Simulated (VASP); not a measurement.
Input of a VASP 6.6.1 run:

File INCAR:

```
SYSTEM = RuBrCl
  PREC = Accurate
  ENCUT = 600
  EDIFF = 1E-7
  ISMEAR = -1
  SIGMA = 0.02
  LREAL = .False.
  LASPH = .True.
  NELM = 100
  ALGO = Normal
  ISIF = 3
  LWAVE = .False.
  LCHARG = .False.
  LDIPOL = .True.
  IDIPOL = 3
  DIPOL = 0.5 0.5 0.500
  GGA = PE
  IBRION = 2
  NSW = 80
  EDIFFG = -0.005
```

The input KPOINTS:

```
Automatic mesh
0
Gamma
  12 12 1
  0 0 0
```

The input POSCAR:

```
RuBrCl
1.0
    3.3871941400      0.0000000000      0.0000000000
   -1.6935970700      2.9333961728      0.0000000000
    0.0000000000      0.0000000000     18.0000000000
Ru Cl Br
1 1 1
Direct
    0.3333333333      0.6666666667      0.5000000000
    0.6666666667      0.3333333333      0.5918661578
    0.6666666667      0.3333333333      0.4081338422
```

Potentials or basis: VASP PAW PBE potentials, release 64 (Ru_pv, Cl, Br).

Command:

```console
$ cat potpaw_PBE.64/Ru_pv/POTCAR potpaw_PBE.64/Cl/POTCAR potpaw_PBE.64/Br/POTCAR > POTCAR
$ mpirun -np 1 vasp_std > vasp.out
```

Task: Estimate the space group after relaxing (to 0.1 Å).

Result: P3m1 (No. 156).

Task: Estimate the band gap on the k mesh.

Result: 0.40 eV (least direct gap 0.69 eV).

Task: Predict the relaxed cell.

Result: a = 3.543 Å, b = 3.543 Å, c = 17.139 Å, α = 90.00°, β = 90.00°, γ = 120.00°.

Final structure:
```cif
data_structure
_symmetry_space_group_name_H-M 'P 1'
_symmetry_Int_Tables_number 1
_cell_length_a 3.5435
_cell_length_b 3.5435
_cell_length_c 17.1392
_cell_angle_alpha 90.000
_cell_angle_beta 90.000
_cell_angle_gamma 120.000
_cell_volume 186.37
loop_
_atom_site_label
_atom_site_type_symbol
_atom_site_fract_x
_atom_site_fract_y
_atom_site_fract_z
_atom_site_occupancy
Ru1 Ru 0.33333 0.66667 0.48920 1
Cl1 Cl 0.66667 0.33333 0.59530 1
Br1 Br 0.66667 0.33333 0.41550 1
```

Caveat: the relaxation moved the vacuum too, so the length across it says nothing of the material.

Time and hardware: the PBE cell relaxation behind this (3 atoms in its input) took 43 min on one MPI rank of virtual AMD Turin. The host was shared, so the time is rough.

A closer look at the VASP input:

A setting needs another look in the VASP run above. ISIF = 3 relaxes the whole cell, including the vector across the vacuum. That length has no physical value to relax to, so the relaxed volume means nothing, and if the vacuum shrinks the periodic images begin to interact. Only the in-plane vectors should relax.

So the calculation was run again with this line in the INCAR, all else as before:

```
LATTICE_CONSTRAINTS = .TRUE. .TRUE. .FALSE.
```

|  | first run | second run |
| --- | --- | --- |
| length of the vector across the vacuum (Å) | 17.139 | 18.000 |
| relaxed length of the first cell vector (Å) | 3.543 | 3.545 |
| relaxed length of the second cell vector (Å) | 3.543 | 3.545 |
| gap on the k mesh (eV) | 0.40 | 0.40 |

The first run's third vector and volume are artefacts of the relaxation. The in-plane vectors agree to 0.002 Å, so those stand.

Both runs used VASP 6.6.1, the later one in a build with local bug fixes that don't change this comparison. The second took 16 min on one core of an Intel Xeon 6975P-C, on a shared host.
